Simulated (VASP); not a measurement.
A run of VASP 6.6.1:

Contents of INCAR:

```
  PREC = Accurate
  ENCUT = 600
  EDIFF = 1E-7
  ISMEAR = 0
  SIGMA = 0.1
  LREAL = F
  LASPH = T
  NELM = 120
  ALGO = Normal
  ISIF = 3
  LWAVE = F
  LCHARG = F
  IBRION = 2
  NSW = 100
  EDIFFG = -0.05
  GGA_COMPAT = F
  NELMIN = 4
```

File KPOINTS:

```
regular mesh
0
Gamma
  8 8 8
```

Contents of POSCAR:

```
MgO
1.0
    0.0000000000      2.1245000000      2.1245000000
    2.1245000000      0.0000000000      2.1245000000
    2.1245000000      2.1245000000      0.0000000000
Mg O
1 1
Direct
    0.0000000000      0.0000000000      0.0000000000
    0.5000000000      0.5000000000      0.5000000000
```

Potentials or basis: VASP PAW LDA potentials, release 64 (Mg_sv, O).

Launch:

```sh
$ cat potpaw_LDA.64/Mg_sv/POTCAR potpaw_LDA.64/O/POTCAR > POTCAR
$ mpirun -np 1 vasp_std > vasp.out
```

Hardware: 1 thread of AMD EPYC 7R43 64-Core Processor (Zen 3) (shared host).

Task: How long does it take, and how much memory?

Result: It took 23 s on 1 thread of AMD EPYC 7R43 64-Core Processor (Zen 3), with other jobs on the host, peak memory 0.09 GiB. Counts: scf iterations 31, k points 29, ion steps 3.

Follow-up:

There is a fault in the input of the VASP run above. ENCUT = 600 eV leaves little margin over the default cutoff (ENMAX) of the Mg_sv potential. An incomplete basis shows most in the stress, where it acts as a false pressure (Pulay stress), and so also in a relaxed cell. The usual choice for stresses is about 1.3 times the largest ENMAX.

So the calculation was run again with this line in the INCAR, and nothing else changed:

```
ENCUT = 650
```

|  | first run | second run |
| --- | --- | --- |
| relaxed volume per atom (Å³) | 9.01 | 8.99 |

Here the values hardly move, which could only be known by checking.

Both runs used VASP 6.6.1, the later one in a build with local bug fixes that don't change this comparison. The second took 7.7 s on one core of an Intel Xeon 6975P-C, on a shared host.
